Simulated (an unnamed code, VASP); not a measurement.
# Cross-check of BP between VASP and the unnamed code, part 2 of 2

One calculation is typed for both programs; each brings its own data sets. How far apart do they land? The cell is taken from a series of runs on this material, whose earlier steps may have relaxed, scaled, displaced or heated it; both programs get it as it stands.

VASP 6.6.1 and the unnamed code.

So far: The starting structure; the unnamed code: dielectric response, LDA.

## (3) VASP: dielectric response, LDA

Level of this step: LDA; plane waves and PAW (B, P) (VASP).

The same cell, functional (in two slightly different forms) and mesh now go to VASP, with its own data sets.

Lines of VASP's logs that name or quote its potential files are left out.

Contents of INCAR:

```
SYSTEM = BP
PREC = Accurate
ENCUT = 420
EDIFF = 1E-08
NELM = 120
ISMEAR = 0
SIGMA = 0.01
LREAL = .FALSE.
ALGO = Normal
GGA = CA
NBANDS = 14
LORBIT = 11
LWAVE = .FALSE.
LCHARG = .FALSE.
ISIF = 2
LEPSILON = .TRUE.
LASPH = .TRUE.
GGA_COMPAT = .FALSE.
```

Contents of POSCAR:

```
BP
1.0
    3.1883156361      0.0000000000      0.0000000000
   -1.5941578181      2.7611623362      0.0000000000
    0.0000000000      0.0000000000      5.2900735300
B P
2 2
Direct
    0.6666666667      0.3333333333      0.5004073400
    0.3333333333      0.6666666667      0.0004073400
    0.6666666667      0.3333333333      0.8745926600
    0.3333333333      0.6666666667      0.3745926600
```

Contents of KPOINTS:

```
Automatic mesh
0
Gamma
6 6 4
0 0 0
```

The projector-augmented-wave data sets are B and P (LDA family, release 64).

Run with:

```
> mpirun -np 1 vasp_std
```

Numbers of over 12 decimals in the logs are rounded to 6 here.

Log:

```text
[banner, memory and clock lines left out]
running    1 mpi-ranks, on    1 nodes
 distrk:  each k-point on    1 cores,    1 groups
 distr:  one band on    1 cores,    1 groups

 POSCAR found type information on POSCAR B P
 POSCAR found :  2 types and       4 ions
 LDA part: xc-table for (Slater(with rela. corr.)+CA(PZ))
 , standard interpolation
 POSCAR, INCAR and KPOINTS ok, starting setup
 FFT: planning ... GRIDC
 FFT: planning ... GRID_SOFT
 FFT: planning ... GRID
 WAVECAR not read
 entering main loop
       N       E                     dE             d eps       ncg     rms          rms(c)
DAV:   1     0.246090425229E+02    0.24609E+02   -0.61897E+03   588   0.848E+02
DAV:   2    -0.282333976819E+02   -0.52842E+02   -0.48164E+02   844   0.152E+02
DAV:   3    -0.303706160021E+02   -0.21372E+01   -0.21205E+01   792   0.293E+01
DAV:   4    -0.303905653127E+02   -0.19949E-01   -0.19944E-01   692   0.337E+00
DAV:   5    -0.303908370929E+02   -0.27178E-03   -0.27177E-03   792   0.368E-01    0.104E+01
DAV:   6    -0.289711760135E+02    0.14197E+01   -0.19023E+00   696   0.849E+00    0.564E+00
DAV:   7    -0.287413994514E+02    0.22978E+00   -0.46700E-01   750   0.412E+00    0.157E+00
DAV:   8    -0.287190307469E+02    0.22369E-01   -0.47878E-02   714   0.144E+00    0.304E-01
DAV:   9    -0.287189360669E+02    0.94680E-04   -0.23863E-03   738   0.342E-01    0.122E-01
DAV:  10    -0.287189437003E+02   -0.76334E-05   -0.17622E-04   714   0.861E-02    0.394E-02
DAV:  11    -0.287189497395E+02   -0.60392E-05   -0.13235E-05   714   0.238E-02    0.385E-02
DAV:  12    -0.287189485123E+02    0.12272E-05   -0.45052E-06   672   0.119E-02    0.411E-03
DAV:  13    -0.287189485891E+02   -0.76800E-07   -0.40825E-07   774   0.408E-03    0.608E-03
DAV:  14    -0.287189485673E+02    0.21816E-07   -0.40354E-08   696   0.132E-03    0.191E-03
DAV:  15    -0.287189485670E+02    0.31673E-09   -0.16730E-08   402   0.761E-04
   1 F= -.28718949E+02 E0= -.28718949E+02  d E =-.169265E-18
 Linear response reoptimize wavefunctions to high precision
DAV:   1    -0.287189485663E+02    0.63983E-09   -0.13498E-09   492   0.315E-04
DAV:   2    -0.287189485664E+02   -0.21373E-10   -0.72490E-11   366   0.658E-05
 Linear response G [H, r] |phi>, progress :
  Direction:   1
       N       E                     dE             d eps       ncg     rms
RMM:   1    -0.732093879878E+02   -0.73209E+02   -0.11668E+01  1514   0.642E+01
RMM:   2    -0.511732226236E+02    0.22036E+02   -0.67924E+00   965   0.176E+01
RMM:   3    -0.512294257536E+02   -0.56203E-01   -0.97645E-02  1036   0.206E+00
RMM:   4    -0.512309964658E+02   -0.15707E-02   -0.20293E-03  1076   0.303E-01
RMM:   5    -0.512310606956E+02   -0.64230E-04   -0.56401E-05  1094   0.493E-02
RMM:   6    -0.512310648799E+02   -0.41844E-05    0.15541E-06  1117   0.920E-03
RMM:   7    -0.512310653942E+02   -0.51426E-06   -0.50117E-06  1101   0.185E-03
RMM:   8    -0.512310654613E+02   -0.67113E-07   -0.29675E-05  1018   0.547E-04
RMM:   9    -0.512310649661E+02    0.49520E-06   -0.29341E-06   880   0.309E-04
RMM:  10    -0.512310651069E+02   -0.14076E-06    0.22987E-07   727   0.270E-04
RMM:  11    -0.512310650823E+02    0.24579E-07   -0.18148E-05   691   0.267E-04
RMM:  12    -0.512310650922E+02   -0.99303E-08   -0.29813E-05   612   0.269E-04
RMM:  13    -0.512310650851E+02    0.71660E-08    0.12344E-05   523   0.267E-04
 Linear response G [H, r] |phi>, progress :
  Direction:   2
       N       E                     dE             d eps       ncg     rms
RMM:   1    -0.897616010426E+02   -0.89762E+02   -0.21742E+02  1446   0.613E+01
RMM:   2    -0.688926751172E+02    0.20869E+02   -0.57895E+00   959   0.162E+01
RMM:   3    -0.689258504923E+02   -0.33175E-01   -0.86570E-02  1029   0.179E+00
RMM:   4    -0.689259158489E+02   -0.65357E-04   -0.17930E-03  1066   0.253E-01
RMM:   5    -0.689259241344E+02   -0.82856E-05   -0.69860E-05  1091   0.389E-02
RMM:   6    -0.689259238222E+02    0.31227E-06   -0.42388E-06  1103   0.680E-03
RMM:   7    -0.689259236594E+02    0.16273E-06   -0.31255E-07  1092   0.130E-03
RMM:   8    -0.689259236138E+02    0.45646E-07    0.19988E-06   990   0.360E-04
RMM:   9    -0.689259235923E+02    0.21472E-07   -0.10890E-05   828   0.205E-04
RMM:  10    -0.689259235618E+02    0.30538E-07   -0.24287E-05   690   0.184E-04
RMM:  11    -0.689259235770E+02   -0.15239E-07    0.34387E-06   633   0.183E-04
RMM:  12    -0.689259235629E+02    0.14160E-07   -0.42187E-06   572   0.183E-04
RMM:  13    -0.689259235826E+02   -0.19728E-07   -0.16214E-05   510   0.184E-04
 Linear response G [H, r] |phi>, progress :
  Direction:   3
       N       E                     dE             d eps       ncg     rms
RMM:   1    -0.990396047650E+02   -0.99040E+02   -0.22963E+02  1430   0.640E+01
RMM:   2    -0.578274190849E+02    0.41212E+02   -0.74537E+00   975   0.165E+01
RMM:   3    -0.578567340924E+02   -0.29315E-01   -0.10023E-01   988   0.186E+00
RMM:   4    -0.578574343912E+02   -0.70030E-03   -0.20658E-03  1011   0.244E-01
RMM:   5    -0.578574468677E+02   -0.12477E-04   -0.91702E-05  1019   0.391E-02
RMM:   6    -0.578574481716E+02   -0.13039E-05   -0.56759E-07  1045   0.683E-03
RMM:   7    -0.578574483363E+02   -0.16475E-06    0.25883E-06  1010   0.138E-03
RMM:   8    -0.578574484045E+02   -0.68116E-07    0.10193E-05   880   0.399E-04
[...]
RMM:   1    -0.897225489845E+00   -0.89723E+00   -0.40154E+00  1199   0.414E+00
RMM:   2    -0.935615674953E+00   -0.38390E-01   -0.14237E-02   961   0.682E-01
RMM:   3    -0.935851697317E+00   -0.23602E-03   -0.24905E-04   986   0.709E-02
RMM:   4    -0.935858546142E+00   -0.68488E-05   -0.85453E-06  1020   0.107E-02
RMM:   5    -0.935858816762E+00   -0.27062E-06   -0.37619E-07  1010   0.172E-03
RMM:   6    -0.935858831211E+00   -0.14450E-07   -0.21596E-08   882   0.310E-04
RMM:   7    -0.935858832076E+00   -0.86433E-09   -0.32600E-09   684   0.817E-05
 change of polarisation eV/A/(eV/A) component  1 :     1.872    -1.142    -0.286
 dielectric tensor                  component  1 :     8.273    -4.437    -1.111
 Linear response to external field (no local field effect), progress :
  Direction:   2
       N       E                     dE             d eps       ncg     rms          rms(c)
RMM:   1    -0.146930406030E+01   -0.14693E+01   -0.69233E+00  1190   0.462E+00
RMM:   2    -0.152289667382E+01   -0.53593E-01   -0.20675E-02   958   0.722E-01
RMM:   3    -0.152319448569E+01   -0.29781E-03   -0.34345E-04   990   0.740E-02
RMM:   4    -0.152320370441E+01   -0.92187E-05   -0.11523E-05  1017   0.111E-02
RMM:   5    -0.152320404156E+01   -0.33716E-06   -0.51520E-07  1004   0.183E-03
RMM:   6    -0.152320405954E+01   -0.17978E-07   -0.29213E-08   853   0.328E-04
RMM:   7    -0.152320406043E+01   -0.89363E-09   -0.24118E-09   669   0.832E-05
 change of polarisation eV/A/(eV/A) component  2 :    -1.142     3.046    -0.214
 dielectric tensor                  component  2 :    -4.437    12.837    -0.832
 Linear response to external field (no local field effect), progress :
  Direction:   3
       N       E                     dE             d eps       ncg     rms          rms(c)
RMM:   1    -0.109988499201E+01   -0.10999E+01   -0.50429E+00  1133   0.401E+00
RMM:   2    -0.114093413959E+01   -0.41049E-01   -0.15529E-02   948   0.610E-01
RMM:   3    -0.114122549841E+01   -0.29136E-03   -0.27971E-04   955   0.615E-02
RMM:   4    -0.114123570488E+01   -0.10206E-04   -0.10847E-05   994   0.868E-03
RMM:   5    -0.114123610277E+01   -0.39790E-06   -0.58889E-07   965   0.137E-03
RMM:   6    -0.114123612328E+01   -0.20503E-07   -0.56146E-08   761   0.241E-04
RMM:   7    -0.114123612349E+01   -0.21345E-09   -0.86670E-09   579   0.706E-05
 change of polarisation eV/A/(eV/A) component  3 :    -0.286    -0.214     2.282
 dielectric tensor                  component  3 :    -1.111    -0.832     9.869
 Linear response to external field, progress :
  Direction:   1
       N       E                     dE             d eps       ncg     rms          rms(c)
RMM:   1    -0.118378413164E+01   -0.11838E+01   -0.54745E+00  2665   0.433E+00
RMM:   2    -0.122925852889E+01   -0.45474E-01   -0.17275E-02  2152   0.686E-01    0.178E+00
RMM:   3    -0.119079661886E+01    0.38462E-01   -0.28085E-02  2184   0.846E-01    0.985E-01
RMM:   4    -0.121713846804E+01   -0.26342E-01   -0.27631E-02  2204   0.856E-01    0.156E-01
RMM:   5    -0.122482475539E+01   -0.76863E-02   -0.78559E-04  2234   0.181E-01    0.184E-02
RMM:   6    -0.122497023406E+01   -0.14548E-03   -0.13849E-05  2334   0.246E-02    0.104E-02
RMM:   7    -0.122514354060E+01   -0.17331E-03   -0.76478E-07  2330   0.597E-03    0.837E-04
RMM:   8    -0.122519321788E+01   -0.49677E-04    0.57263E-07  2398   0.967E-04    0.347E-04
RMM:   9    -0.122519727253E+01   -0.40547E-05    0.15362E-07  2337   0.455E-04    0.618E-05
RMM:  10    -0.122519936654E+01   -0.20940E-05    0.56319E-08  2171   0.117E-04    0.269E-05
RMM:  11    -0.122519824067E+01    0.11259E-05   -0.39488E-09  1233   0.519E-05    0.385E-06
 change of polarisation eV/A/(eV/A) component  1 :     2.326    -0.437    -0.000
 dielectric tensor                  component  1 :    10.037    -1.698    -0.000
 Linear response to external field, progress :
  Direction:   2
       N       E                     dE             d eps       ncg     rms          rms(c)
RMM:   1    -0.118492024873E+01   -0.11849E+01   -0.54859E+00  2691   0.424E+00
RMM:   2    -0.122926401350E+01   -0.44344E-01   -0.17032E-02  2157   0.668E-01    0.178E+00
RMM:   3    -0.119082063175E+01    0.38443E-01   -0.28150E-02  2179   0.845E-01    0.985E-01
RMM:   4    -0.121717465966E+01   -0.26354E-01   -0.27926E-02  2207   0.858E-01    0.156E-01
RMM:   5    -0.122485928832E+01   -0.76846E-02   -0.79594E-04  2211   0.182E-01    0.185E-02
RMM:   6    -0.122496640764E+01   -0.10712E-03   -0.14118E-05  2348   0.250E-02    0.105E-02
RMM:   7    -0.122513937469E+01   -0.17297E-03    0.23833E-06  2315   0.617E-03    0.866E-04
RMM:   8    -0.122519237942E+01   -0.53005E-04    0.78945E-06  2410   0.101E-03    0.359E-04
RMM:   9    -0.122519690231E+01   -0.45229E-05    0.44088E-07  2335   0.459E-04    0.643E-05
RMM:  10    -0.122519912122E+01   -0.22189E-05    0.86901E-07  2192   0.118E-04    0.255E-05
RMM:  11    -0.122519804288E+01    0.10783E-05    0.16295E-08  1268   0.534E-05    0.577E-06
 change of polarisation eV/A/(eV/A) component  2 :    -0.707     2.326    -0.000
 dielectric tensor                  component  2 :    -2.748    10.037    -0.000
 Linear response to external field, progress :
  Direction:   3
       N       E                     dE             d eps       ncg     rms          rms(c)
RMM:   1    -0.109988499201E+01   -0.10999E+01   -0.50429E+00  1133   0.401E+00
RMM:   2    -0.114093414908E+01   -0.41049E-01   -0.15529E-02   948   0.610E-01    0.176E+00
RMM:   3    -0.110857299403E+01    0.32361E-01   -0.23656E-02   927   0.778E-01    0.980E-01
RMM:   4    -0.113596629851E+01   -0.27393E-01   -0.25085E-02   956   0.806E-01    0.149E-01
RMM:   5    -0.114245975259E+01   -0.64935E-02   -0.63118E-04   968   0.163E-01    0.213E-02
RMM:   6    -0.114316979615E+01   -0.71004E-03   -0.16324E-05  1009   0.256E-02    0.935E-03
RMM:   7    -0.114326342925E+01   -0.93633E-04   -0.67729E-07  1001   0.454E-03    0.202E-03
RMM:   8    -0.114332699977E+01   -0.63571E-04   -0.16041E-07  1021   0.178E-03    0.351E-04
RMM:   9    -0.114332999923E+01   -0.29995E-05   -0.28682E-08  1038   0.434E-04    0.726E-05
RMM:  10    -0.114333101937E+01   -0.10201E-05   -0.83119E-08   887   0.114E-04    0.217E-05
RMM:  11    -0.114333144027E+01   -0.42090E-06   -0.16804E-08   462   0.414E-05    0.624E-06
 change of polarisation eV/A/(eV/A) component  3 :    -0.281    -0.210     2.166
 dielectric tensor                  component  3 :    -1.093    -0.816     9.415
 Born effective charges drift removed
```

OUTCAR, selected parts (step 3):

```text
ion  position               nearest neighbor table
   1  0.667  0.333  0.500-   4 1.96   4 1.96   4 1.96   3 1.98
   2  0.333  0.667  0.000-   3 1.96   3 1.96   3 1.96   4 1.98
   3  0.667  0.333  0.875-   2 1.96   2 1.96   2 1.96   1 1.98
   4  0.333  0.667  0.375-   1 1.96   1 1.96   1 1.96   2 1.98

  LATTYP: Found a hexagonal cell.
 ALAT       =     3.1883156361
 C/A-ratio  =     1.6592063440

 Subroutine GETGRP returns: Found 12 space group operations
 (whereof  6 operations were pure point group operations)

The static configuration has the point symmetry C_3v.
 The point group associated with its full space group is C_6v.

 Found     21 irreducible k-points:

   k-points           NKPTS =     21   k-points in BZ     NKDIM =     21   number of bands    NBANDS=     14

   dimension x,y,z NGX =    24 NGY =   24 NGZ =   36
   dimension x,y,z NGXF=    48 NGYF=   48 NGZF=   72

   ENCUT  =  420.0 eV  30.87 Ry    5.56 a.u.   5.33  5.33  8.84*2*pi/ulx,y,z

   NELECT =      16.0000    total number of electrons

 k-points in reciprocal lattice and weights: Automatic mesh
   0.00000000  0.00000000  0.00000000       0.007
   0.16666667 -0.00000000  0.00000000       0.042
   0.33333333  0.00000000  0.00000000       0.042
   0.50000000  0.00000000  0.00000000       0.021
   0.16666667  0.16666667  0.00000000       0.042
   0.33333333  0.16666667  0.00000000       0.083
   0.33333333  0.33333333  0.00000000       0.014
   0.00000000  0.00000000  0.25000000       0.014
   0.16666667 -0.00000000  0.25000000       0.083
[...]
0.33333333  0.16666667  0.50000000       0.083
   0.33333333  0.33333333  0.50000000       0.014

 average (electrostatic) potential at core
       1 -29.9520       2 -29.9520       3 -82.2308       4 -82.2308

  Total       -1.3267886     -1.3267886     -1.4345240      0.0000000      0.0000000      0.0000000
  in kB      -45.6454349    -45.6454349    -49.3518498      0.0000000      0.0000000      0.0000000
  external PRESSURE =     -46.8809065 kB  Pullay stress =       0.0000000 kB

  energy-cutoff  :      420.00
  volume of cell :       46.57
      direct lattice vectors                 reciprocal lattice vectors
     3.188315636  0.000000000  0.000000000     0.313645233  0.181083160  0.000000000
    -1.594157818  2.761162336  0.000000000     0.000000000  0.362166319  0.000000000
     0.000000000  0.000000000  5.290073530     0.000000000  0.000000000  0.189033289

 POSITION                                       TOTAL-FORCE (eV/Angst)
 -----------------------------------------------------------------------------------
      1.59416      0.92039      2.64719        -0.000000      0.000000     -0.020769
     -0.00000      1.84077      0.00215         0.000000      0.000000     -0.020769
      1.59416      0.92039      4.62666        -0.000000      0.000000      0.020769
     -0.00000      1.84077      1.98162         0.000000     -0.000000      0.020769
 -----------------------------------------------------------------------------------
    total drift:                               -0.000000      0.000000      0.000028

 MACROSCOPIC STATIC DIELECTRIC TENSOR (including local field effects in DFT)
 ------------------------------------------------------
          10.037270    -0.000000     0.000000
          -0.000000    10.037270     0.000000
          -0.000000     0.000000     9.414603
 ------------------------------------------------------

 PIEZOELECTRIC TENSOR (including local field effects)  for field in x, y, z        (C/m^2)
          XX          YY          ZZ          XY          YZ          ZX
  --------------------------------------------------------------------------------
  x    -0.00000     0.00000     0.00000    -0.00000     0.00000    -0.05520
  y     0.00000    -0.00000     0.00000     0.00000    -0.05520     0.00000
  z    -0.01830    -0.01830    -0.05494     0.00000     0.00000    -0.00000

 BORN EFFECTIVE CHARGES (including local field effects) (in |e|, cummulative output)
 ---------------------------------------------------------------------------------
 ion    1
    1    -0.53212     0.00000    -0.00000
    2     0.00000    -0.53212     0.00000
    3     0.00000     0.00000    -0.56077
 ion    2
    1    -0.53212     0.00000    -0.00000
    2     0.00000    -0.53212     0.00000
    3    -0.00000     0.00000    -0.56077
 ion    3
    1     0.53212    -0.00000    -0.00000
    2    -0.00000     0.53212    -0.00000
    3     0.00000    -0.00000     0.56077
 ion    4
    1     0.53212    -0.00000    -0.00000
    2    -0.00000     0.53212     0.00000
    3    -0.00000     0.00000     0.56077
```

## (4) Comparison

Known differences besides the potentials themselves: the two LDA forms differ slightly; fixed occupations in the unnamed code, narrow Gaussian smearing in VASP; VASP's response is taken on the typed mesh, the unnamed code refines its own for the field response alone; VASP's log shows a relativistic correction to its local exchange, the unnamed code's none. Total energies have different zeros and are not compared.

Compared:

```tsv
quantity	unnamed code	VASP	difference
ε∞ xx	8.97	10.04	-10.61 %
ε∞ yy	8.97	10.04	-10.61 %
ε∞ zz	9.48	9.41	+0.73 %
```

## (5) Outcome

```
difference in ε∞ xx (dielectric response, LDA) : -11 %
```

**Reading.** The difference in ε∞ xx is -11 % (dielectric response, LDA), beyond the 5 % picked in this series as the mark of a large difference. What causes the difference of the dielectric response, LDA pair stays open here. Such differences can come from data sets, numerical settings and the points named under the comparisons, not from the functional's error against experiment.

## Rerun: too coarse a k mesh for the dielectric tensor

The dielectric tensor of VASP's dielectric run in step 3 comes from a 6×6×4 mesh. It converges far more slowly with the k mesh than the energy does, because the transitions with the least energy weigh most and often lie in a small part of the zone. VASP doesn't warn of that, so only denser meshes can show it.

The rerun has a denser mesh. Changes to INCAR:

```diff
+KPAR = 4
```

KPOINTS:

```
Automatic mesh
0
Gamma
18 18 12
0 0 0
```

KPAR shares the k points among the ranks. The runs side by side:

| run | k mesh | ε∞ xx | ε∞ zz | Born charge xx of the first B (e) | Born charge xx of the first P (e) |
| --- | --- | --- | --- | --- | --- |
| first run | 6×6×4 | 10.037 | 9.415 | -0.532 | 0.532 |
| the same again | 6×6×4 | 10.037 | 9.415 | -0.532 | 0.532 |
| test | 9×9×6 | 9.154 | 9.494 | -0.556 | 0.556 |
| test | 12×12×8 | 9.013 | 9.495 | -0.559 | 0.559 |
| rerun | 18×18×12 | 8.990 | 9.495 | -0.560 | 0.560 |

The last two rows agree within 0.024 in ε∞ and 0.001 e, so these results are converged in this setting to about that. The first run was on 1 MPI rank of Intel Xeon Platinum 8559C (Emerald Rapids), shared host. The new runs used another build of VASP 6.6.1, on 4 MPI ranks of AMD EPYC (Zen 4) in a virtual machine, shared host.

ε∞ xx goes from 10.037 to 8.990 (-10.4 %). These values supersede the first ones. Other numbers and conclusions above still rest on the first settings, and may be off too.

Beside the unnamed code, whose run is unchanged and keeps its own mesh (differences are the unnamed code less VASP):

| quantity | unnamed code | VASP, first | VASP, rerun | difference, first | difference, rerun |
| --- | --- | --- | --- | --- | --- |
| ε∞ xx | 8.973 | 10.037 | 8.990 | -1.064 | -0.017 |
| ε∞ zz | 9.483 | 9.415 | 9.495 | +0.068 | -0.012 |

The rerun lies closer to the unnamed code in every row, so VASP's set-up was at least part of the first difference there.

[Lines on the potential files, build, host, timing and source positions are cut from VASP's logs without a mark.]

[Logs are printed without paths, hosts, clocks, repeated set-up lines and the standing remarks that a program may print on its own settings, such as how far it seeks lower states.]

[Hosts, paths, dates, database ids (printed as entryN), source tags and the programs' standing remarks are cut or masked in the printed files.]

[VASP runs that did not converge can be left out without a line of their own.]
